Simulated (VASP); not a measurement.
# Mg7CoO8 (a cell with a defect) in VASP: a series of runs

The runs below take Mg7CoO8 (a cell with a defect) through single point, with LDA+U.

Everything below comes from runs of VASP 6.6.1. Logs are shortened: lines on timing, memory, paths and dates and some standing lists are left out, and cuts for length are marked.

### 1 The cell of the first run

The cell holds a defect, 16 atoms: a = 6.149 Å, b = 6.149 Å, c = 6.149 Å, α = 60.00°, β = 60.00°, γ = 60.00°.

### 2 Single point, LDA+U

INCAR

```
SYSTEM = Mg7CoO8
ALGO = Normal
EDIFF = 1E-6
ENCUT = 520
GGA_COMPAT = .False.
ISIF = 2
ISMEAR = 0
LASPH = .True.
LCHARG = .False.
LDAU = .True.
LDAUJ = 0 0 0
LDAUL = -1 2 -1
LDAUPRINT = 1
LDAUTYPE = 2
LDAUU = 0 3.2 0
LMAXMIX = 4
LREAL = Auto
LWAVE = .False.
NBANDS = 82
NELM = 200
PREC = Accurate
SIGMA = 0.01
```

KPOINTS

```
k-points
0
Gamma
  2 2 2
  0 0 0
```

POSCAR

```
Mg7CoO8
1.0
    0.0000000000      4.3481000000      4.3481000000
    4.3481000000      0.0000000000      4.3481000000
    4.3481000000      4.3481000000      0.0000000000
Mg Co O
7 1 8
Direct
    0.9878010300      0.0057530400      0.9997875400
    0.0118038800      0.9804527600      0.5056642300
    0.9940867800      0.4995929100      0.5018981300
    0.4854816700      0.0118115900      0.0032462600
    0.5000057000      0.0016869000      0.4901239900
    0.4926855500      0.5014766500      0.9922720000
    0.5042112800      0.4837419100      0.5051861700
    0.9925552600      0.4956245300      0.0071453000
    0.2465326700      0.2464134700      0.2544617500
    0.2505876800      0.2420425700      0.7473136800
    0.2398825400      0.7674873200      0.2447471300
    0.2519085200      0.7454308000      0.7508721200
    0.7450322800      0.2540688200      0.2419650800
    0.7568658400      0.2451120500      0.7499844900
    0.7513899700      0.7565027500      0.2479999100
    0.7497856600      0.7444421100      0.7378618100
```

Potentials or basis: VASP PAW LDA potentials, release 64 (Mg_sv, Co_sv, O).

Launch:

```console
cat potpaw_LDA.64/Mg_sv/POTCAR potpaw_LDA.64/Co_sv/POTCAR potpaw_LDA.64/O/POTCAR > POTCAR
mpirun -np 1 vasp_std > vasp.out
```

OUTCAR:

```text
SYSTEM = Mg7CoO8
   EDIFF = 1E-6
   ENCUT = 520
   ISIF = 2
   ISMEAR = 0
   LASPH = .True.
   LREAL = Auto
   NELM = 200
   PREC = Accurate

 ion  position               nearest neighbor table
   1  0.988  0.006  1.000-  14 2.09  15 2.11
   2  0.012  0.980  0.506-  11 2.07  12 2.11
   3  0.994  0.500  0.502-  16 2.09
   4  0.485  0.012  0.003-   9 2.11
   5  0.500  0.002  0.490-  15 2.12   9 2.13
   6  0.493  0.501  0.992-  12 2.10
   7  0.504  0.484  0.505-
   8  0.993  0.496  0.007-  13 2.13   9 2.18  15 2.18  12 2.21  16 2.23  10 2.23
   9  0.247  0.246  0.254-   4 2.11   5 2.13   8 2.18
  10  0.251  0.242  0.747-   8 2.23
  11  0.240  0.767  0.245-   2 2.07
  12  0.252  0.745  0.751-   6 2.10   2 2.11   8 2.21
  13  0.745  0.254  0.242-   8 2.13
  14  0.757  0.245  0.750-   1 2.09
  15  0.751  0.757  0.248-   1 2.11   5 2.12   8 2.18
  16  0.750  0.744  0.738-   3 2.09   8 2.23

  LATTYP: Found a face centered cubic cell.
 ALAT       =     8.6962000000

  Lattice vectors:

 A1 = (   0.0000000000,   4.3481000000,   4.3481000000)
 A2 = (   4.3481000000,   0.0000000000,   4.3481000000)
 A3 = (   4.3481000000,   4.3481000000,   0.0000000000)

Analysis of symmetry for initial positions (statically):
=====================================================================
 Subroutine PRICEL returns:
 Original cell was already a primitive cell.

 Routine SETGRP: Setting up the symmetry group for a
 face centered cubic supercell.

 Subroutine GETGRP returns: Found  1 space group operations
 (whereof  1 operations were pure point group operations)
 out of a pool of 48 trial point group operations.

The static configuration has the point symmetry C_1 .

Analysis of symmetry for dynamics (positions and initial velocities):
=====================================================================
 Subroutine PRICEL returns:
 Original cell was already a primitive cell.

 Routine SETGRP: Setting up the symmetry group for a
 face centered cubic supercell.

 Subroutine GETGRP returns: Found  1 space group operations
 (whereof  1 operations were pure point group operations)
 out of a pool of 48 trial point group operations.

The dynamic configuration has the point symmetry C_1 .

 Subroutine INISYM returns: Found  1 space group operations
 (whereof  1 operations are pure point group operations),
 and found     1 'primitive' translations

----------------------------------------------------------------------------------------

                                     Primitive cell

  volume of cell :     164.4101

  direct lattice vectors                    reciprocal lattice vectors
     0.000000000  4.348100000  4.348100000    -0.114992755  0.114992755  0.114992755
     4.348100000  0.000000000  4.348100000     0.114992755 -0.114992755  0.114992755
     4.348100000  4.348100000  0.000000000     0.114992755  0.114992755 -0.114992755

  length of vectors
     6.149141991  6.149141991  6.149141991     0.199173295  0.199173295  0.199173295

  position of ions in fractional coordinates (direct lattice)
     0.987801030  0.005753040  0.999787540
     0.011803880  0.980452760  0.505664230
     0.994086780  0.499592910  0.501898130
     0.485481670  0.011811590  0.003246260
     0.500005700  0.001686900  0.490123990
     0.492685550  0.501476650  0.992272000
[... 8 lines left out ...]
     0.751389970  0.756502750  0.247999910
     0.749785660  0.744442110  0.737861810

  ion indices of the primitive-cell ions
   primitive index   ion index
                 1           1
                 2           2
                 3           3
                 4           4
                 5           5
                 6           6
[... 8 lines left out ...]
                15          15
                16          16
[... 50 lines left out ...]
   LNONCOLLINEAR =      F non collinear calculations
   LSORBIT =      F    spin-orbit coupling
   LASPH  =      T    aspherical Exc in radial PAW
   ENCUT  =  520.0 eV  38.22 Ry    6.18 a.u.  11.43 11.43 11.43*2*pi/ulx,y,z
   NELM   =    200;   NELMIN=  2; NELMDL= -5     # of ELM steps
   EDIFF  = 0.1E-05   stopping-criterion for ELM
   LREAL  =      T    real-space projection
   EDIFFG = 0.1E-04   stopping-criterion for IOM
   NSW    =      0    number of steps for IOM
   IBRION =     -1    ionic relax: 0-MD 1-quasi-New 2-CG
   NFREE  =      0    steps in history (QN), initial steepest desc. (CG)
   ISIF   =      2    stress and relaxation
   ISYM   =      2    0-nonsym 1-usesym 2-fastsym
   POTIM  = 0.5000    time-step for ionic-motion
   TEBEG  =    0.0;   TEEND  =   0.0 temperature during run
   PSTRESS=    0.0 pullay stress
   NELECT =     135.0000    total number of electrons
   NUPDOWN=      -1.0000    fix difference up-down
   EMIN   =  10.00;   EMAX   =-10.00  energy-range for DOS
   EFERMI =   0.00;   METHOD = LEGACY
   ISMEAR =     0;   SIGMA  =   0.01  broadening in eV -4-tet -1-fermi 0-gaus
   EFERMI_NEDOS =   21; number of points for ismear=-14 and -15
   IALGO  =     38    algorithm
   IMIX   =      4    mixing-type and parameters
     AMIX     =   0.40;   BMIX     =  1.00
     AMIX_MAG =   1.60;   BMIX_MAG =  1.00
  volume/ion in A,a.u.               =      10.28        69.34
  Fermi-wavevector in a.u.,A,eV,Ry     =   1.533004  2.896957 31.975061  2.350101
  Thomas-Fermi vector in A             =   2.640131
   LORBIT       =      0    0 simple, 1 ext, 2 COOP (PROOUT), +10 PAW based schemes
 LDA+U is selected, type is set to LDAUTYPE =  2
   angular momentum for each species LDAUL =    -1    2   -1
   U (eV)           for each species LDAUU =   0.0  3.2  0.0
   J (eV)           for each species LDAUJ =   0.0  0.0  0.0
   GGA     = CA    functional components
   LHFCALC =     F    Hartree Fock is set to
   AEXX    =    0.0000 exact exchange contribution
   IVDW    =     0    specifies the selected vdW correction
   LEPSILON=     F    determine dielectric tensor
   LRPA    =     F    only Hartree local field effects (RPA)
 non-spin polarized calculation
 Gauss-broadening in eV      SIGMA  =   0.01
  energy-cutoff  :      520.00
  volume of cell :      164.41
 maximum number of plane-waves:      4477
 NGX is ok and might be reduce to    48
   NGX = 23   NGY = 23   NGZ = 23

atom =   8  type =  2  l = 2

 onsite density matrix

spin component  1

  0.8941  0.0004  0.0037  0.0003  0.0082
  0.0004  0.8972 -0.0115  0.0002 -0.0021
  0.0037 -0.0115  0.3049  0.0059 -0.0067
  0.0003  0.0002  0.0059  0.8969 -0.0069
  0.0082 -0.0021 -0.0067 -0.0069  0.4202

spin component  2

  0.8941  0.0004  0.0037  0.0003  0.0082
  0.0004  0.8972 -0.0115  0.0002 -0.0021
  0.0037 -0.0115  0.3049  0.0059 -0.0067
  0.0003  0.0002  0.0059  0.8969 -0.0069
  0.0082 -0.0021 -0.0067 -0.0069  0.4202

 occupancies and eigenvectors

  o =  0.3042  v =  0.0071 -0.0196 -0.9980  0.0093 -0.0582  0.0000  0.0000  0.0000  0.0000  0.0000      0.0000  0.0000  0.0000  0.0000  0.0000  0.0000  0.0000  0.0000  0.0000  0.0000
  o =  0.3042  v =  0.0000  0.0000  0.0000  0.0000  0.0000  0.0071 -0.0196 -0.9980  0.0093 -0.0582      0.0000  0.0000  0.0000  0.0000  0.0000  0.0000  0.0000  0.0000  0.0000  0.0000
  o =  0.4204  v = -0.0167  0.0029 -0.0582  0.0153  0.9980  0.0000  0.0000  0.0000  0.0000  0.0000      0.0000  0.0000  0.0000  0.0000  0.0000  0.0000  0.0000  0.0000  0.0000  0.0000
  o =  0.4204  v =  0.0000  0.0000  0.0000  0.0000  0.0000 -0.0167  0.0029 -0.0582  0.0153  0.9980      0.0000  0.0000  0.0000  0.0000  0.0000  0.0000  0.0000  0.0000  0.0000  0.0000
  o =  0.8942  v =  0.9932 -0.0959  0.0073 -0.0633  0.0183  0.0000  0.0000  0.0000  0.0000  0.0000      0.0000  0.0000  0.0000  0.0000  0.0000  0.0000  0.0000  0.0000  0.0000  0.0000
  o =  0.8942  v =  0.0000  0.0000  0.0000  0.0000  0.0000  0.9932 -0.0959  0.0073 -0.0633  0.0183      0.0000  0.0000  0.0000  0.0000  0.0000  0.0000  0.0000  0.0000  0.0000  0.0000
  o =  0.8970  v =  0.0000  0.0000  0.0000  0.0000  0.0000  0.0254 -0.3550  0.0166  0.9343 -0.0119      0.0000  0.0000  0.0000  0.0000  0.0000  0.0000  0.0000  0.0000  0.0000  0.0000
  o =  0.8970  v =  0.0254 -0.3550  0.0166  0.9343 -0.0119  0.0000  0.0000  0.0000  0.0000  0.0000      0.0000  0.0000  0.0000  0.0000  0.0000  0.0000  0.0000  0.0000  0.0000  0.0000
  o =  0.8975  v =  0.0000  0.0000  0.0000  0.0000  0.0000  0.1124  0.9297 -0.0138  0.3504 -0.0070      0.0000  0.0000  0.0000  0.0000  0.0000  0.0000  0.0000  0.0000  0.0000  0.0000
  o =  0.8975  v =  0.1124  0.9297 -0.0138  0.3504 -0.0070  0.0000  0.0000  0.0000  0.0000  0.0000      0.0000  0.0000  0.0000  0.0000  0.0000  0.0000  0.0000  0.0000  0.0000  0.0000

 number of electron     134.9999991 magnetization

 Free energy of the ion-electron system (eV)
  ---------------------------------------------------
  ext. energy  EPLUGINS =         0.00000000
  ---------------------------------------------------
  free energy    TOTEN  =      -102.92953181 eV

  energy without entropy =     -102.92813521  energy(sigma->0) =     -102.92883351

 E-fermi :   5.2886     XC(G=0): -11.6182

 val. band max:        5.2873241869   @ k =   0.5000   0.5000   0.5000
 cond. band min:       5.2899121819   @ k =   0.0000   0.0000   0.5000
 fundamental gap:      0.0025879951
 Fermi energy:         5.2886035670

 k-point     1 :       0.0000    0.0000    0.0000
  band No.  band energies     occupation
      1     -88.7858      2.00000
      2     -69.5707      2.00000
      3     -69.4247      2.00000
      4     -69.4046      2.00000
      5     -69.3706      2.00000
      6     -69.3098      2.00000
[... 645 lines left out ...]
     78      13.0208      0.00000
     79      13.0891      0.00000
 [bands above 79 left out]

------------------------ aborting loop because EDIFF is reached ----------------------------------------

  FORCE on cell =-STRESS in cart. coord.  units (eV):
  Direction    XX          YY          ZZ          XY          YZ          ZX
  --------------------------------------------------------------------------------------
  -------------------------------------------------------------------------------------
  Total      -20.6475620    -21.0232761    -22.4993512      0.1057999     -0.0660218      0.0163171
  in kB     -201.2105719   -204.8719071   -219.2562646      1.0310208     -0.6433830      0.1590099
  external PRESSURE =    -208.4462478 kB  Pullay stress =       0.0000000 kB

 VOLUME and BASIS-vectors are now :
 -----------------------------------------------------------------------------
  energy-cutoff  :      520.00
  volume of cell :      164.41
      direct lattice vectors                 reciprocal lattice vectors
     0.000000000  4.348100000  4.348100000    -0.114992755  0.114992755  0.114992755
     4.348100000  0.000000000  4.348100000     0.114992755 -0.114992755  0.114992755
     4.348100000  4.348100000  0.000000000     0.114992755  0.114992755 -0.114992755

 POSITION                                       TOTAL-FORCE (eV/Angst)
 -----------------------------------------------------------------------------------
      4.37219      8.64223      4.32007        -0.169829      0.428990      0.212522
      6.46179      2.25000      4.31443         0.220809     -0.362574     -0.125861
      4.35458      6.50469      6.49467        -0.070981      0.009717      0.189359
      0.06547      2.12504      2.16228        -0.581781      0.125382     -0.299793
      2.13844      4.30518      2.18141         0.176652      0.371501     -0.138171
      6.49497      6.45674      4.32272         0.396037      0.199311      0.339781
[... 8 lines left out ...]
      4.36768      4.34545      6.55647        -0.476479     -0.156775     -0.455845
      6.44521      6.46844      6.49705         0.433342      0.549881      0.093511
 -----------------------------------------------------------------------------------
    total drift:                               -0.003146      0.011359     -0.005518

  FREE ENERGIE OF THE ION-ELECTRON SYSTEM (eV)
  ---------------------------------------------------
  free  energy   TOTEN  =      -102.9295318134 eV

  energy  without entropy=     -102.9281352141  energy(sigma->0) =     -102.92883351
```

Run time: 2.7 min. Hardware: 1 thread of AMD EPYC 9R45 (Zen 5), shared host; peak memory 0.26 GiB.

Results:

```
Free energy            : -102.9295 eV
Largest force          : 0.708 eV/Å
Band gap on the k mesh : zero (an odd number of electrons rules out a gap without spin polarisation)
```

Forces on the atoms (eV/Å):
```
Mg  -0.170  0.429  0.213
Mg   0.221 -0.363 -0.126
Mg  -0.071  0.010  0.189
Mg  -0.582  0.125 -0.300
Mg   0.177  0.372 -0.138
Mg   0.396  0.199  0.340
Mg   0.053 -0.379  0.288
Co  -0.123 -0.277  0.149
O    0.044 -0.392  0.190
O    0.420 -0.053  0.351
O   -0.455  0.455 -0.250
O   -0.186 -0.097 -0.676
O    0.330  0.089  0.512
O   -0.011 -0.511 -0.379
O   -0.476 -0.157 -0.456
O    0.433  0.550  0.094
```

Eigenvalues of the final occupation matrices:
```
    site  spin  trace               eigenvalues
site 8 d     1   3.41  0.30 0.42 0.89 0.90 0.90
site 8 d     2   3.41  0.30 0.42 0.89 0.90 0.90
```

Caveat: the k points lie up to 0.63 Å⁻¹ apart, too coarse for converged energies and pressures of a metal; the cutoff is under 1.25 times the usual one of these potentials, so pressure, stress and relaxed cells hold a basis-set (Pulay) error; an odd number of electrons without spin polarisation forces a metal; a magnetic or distorted state may lie lower; the run has no spin polarisation, though such a crystal can be magnetic; U without spin polarisation on a metal has little footing. Spin polarisation is off, so any magnetic state and its effect on volume and gap are missing.

### 3 Single point, LDA+U

Changes to INCAR since step 2:

```diff
@@ -3,3 +3,3 @@
 EDIFF = 1E-6
-ENCUT = 520
+ENCUT = 750
 GGA_COMPAT = .False.
```

KPOINTS is that of step 2.

POSCAR is that of step 2.

Potentials or basis: VASP PAW LDA potentials, release 64 (Mg_sv, Co_sv, O).

Launch:

```console
cat potpaw_LDA.64/Mg_sv/POTCAR potpaw_LDA.64/Co_sv/POTCAR potpaw_LDA.64/O/POTCAR > POTCAR
mpirun -np 1 vasp_std > vasp.out
```

Wall time 4.6 min (1 thread of AMD EPYC 7R13 (Zen 3), shared host); peak memory 0.36 GiB.

The run converged. Its results:

| Item | Value |
| --- | --- |
| Free energy | -102.9036 eV |
| Pressure | -19.6 GPa |
| Largest force | 0.709 eV/Å |
| Band gap on the k mesh | zero (an odd number of electrons rules out a gap without spin polarisation) |

Forces in eV/Å, atoms in the order of the input:
```
Mg  -0.169  0.426  0.214
Mg   0.218 -0.359 -0.123
Mg  -0.067  0.008  0.190
Mg  -0.580  0.122 -0.301
Mg   0.174  0.371 -0.137
Mg   0.395  0.196  0.342
Mg   0.049 -0.377  0.284
Co  -0.121 -0.276  0.143
O    0.042 -0.393  0.181
O    0.421 -0.048  0.352
O   -0.454  0.451 -0.246
O   -0.189 -0.095 -0.677
O    0.337  0.084  0.518
O   -0.011 -0.512 -0.378
O   -0.475 -0.153 -0.452
O    0.429  0.553  0.092
```

Stress tensor (GPa, compression positive):
```
-18.89   0.10   0.02
  0.10 -19.25  -0.06
  0.02  -0.06 -20.70
```

Levels at points of the mesh, in eV from the Fermi level:
```
           k point  band 64  band 65  band 66  band 67  band 68  band 69  band 70  band 71
(0.00, 0.00, 0.00)    -3.02    -2.26    -2.24    -2.12     0.17     0.26     0.76     4.21
(0.50, 0.00, 0.00)    -3.29    -2.20    -2.12    -2.02     0.03     0.10     3.14     3.14
(0.00, 0.50, 0.00)    -3.27    -2.20    -2.14    -2.02     0.02     0.10     3.08     3.22
(0.00, 0.00, 0.50)    -3.29    -2.20    -2.13    -2.01     0.00     0.12     3.12     3.16
(0.50, 0.50, 0.50)    -3.28    -2.21    -2.12    -2.01     0.00     0.09     3.06     3.24
(0.50, 0.50, 0.00)    -3.49    -2.17    -2.03    -2.01    -0.31     0.17     3.97     4.08
(0.00, 0.50, 0.50)    -3.46    -2.33    -2.02    -1.89    -0.37     0.25     3.99     4.01
(0.50, 0.00, 0.50)    -3.44    -2.31    -2.04    -1.89    -0.36     0.24     3.99     4.02
```

Eigenvalues of the final occupation matrices:
```csv
site,spin,trace,eigenvalues
site 8 d,1,3.42,0.30 0.42 0.90 0.90 0.90
site 8 d,2,3.42,0.30 0.42 0.90 0.90 0.90
```

Caveat: the k points lie up to 0.63 Å⁻¹ apart, too coarse for converged energies and pressures of a metal; an odd number of electrons without spin polarisation forces a metal; a magnetic or distorted state may lie lower; the run has no spin polarisation, though such a crystal can be magnetic; U without spin polarisation on a metal has little footing. Spin polarisation is off, so any magnetic state and its effect on volume and gap are missing.

Follow-up:

A setting needs another look in one of the VASP runs behind these results (Mg7CoO8, LDA+U, 2×2×2 mesh, Mg_sv Co_sv). ENCUT = 520 eV leaves little margin over the default cutoff (ENMAX) of the Mg_sv potential. An incomplete basis shows most in the stress, where it acts as a false pressure (Pulay stress), and so also in a relaxed cell. The usual choice for stresses is about 1.3 times the largest ENMAX.

The run was repeated with this line in the INCAR, all else as before:

```
ENCUT = 650
```

|  | first run | second run |
| --- | --- | --- |
| pressure (GPa) | -20.84 | -19.82 |
| largest force on an atom (eV/Å) | 0.708 | 0.706 |

With the change the pressure rises by 1.02 GPa. As far as this setting goes, the second run's values are the better ones. The other settings and the input cell are as before, and weren't tested.

Both runs used VASP 6.6.1, the later one in a build with local bug fixes that don't change this comparison. The second took 6.2 min on one core of an Intel Xeon Platinum 8375C, on a shared host.
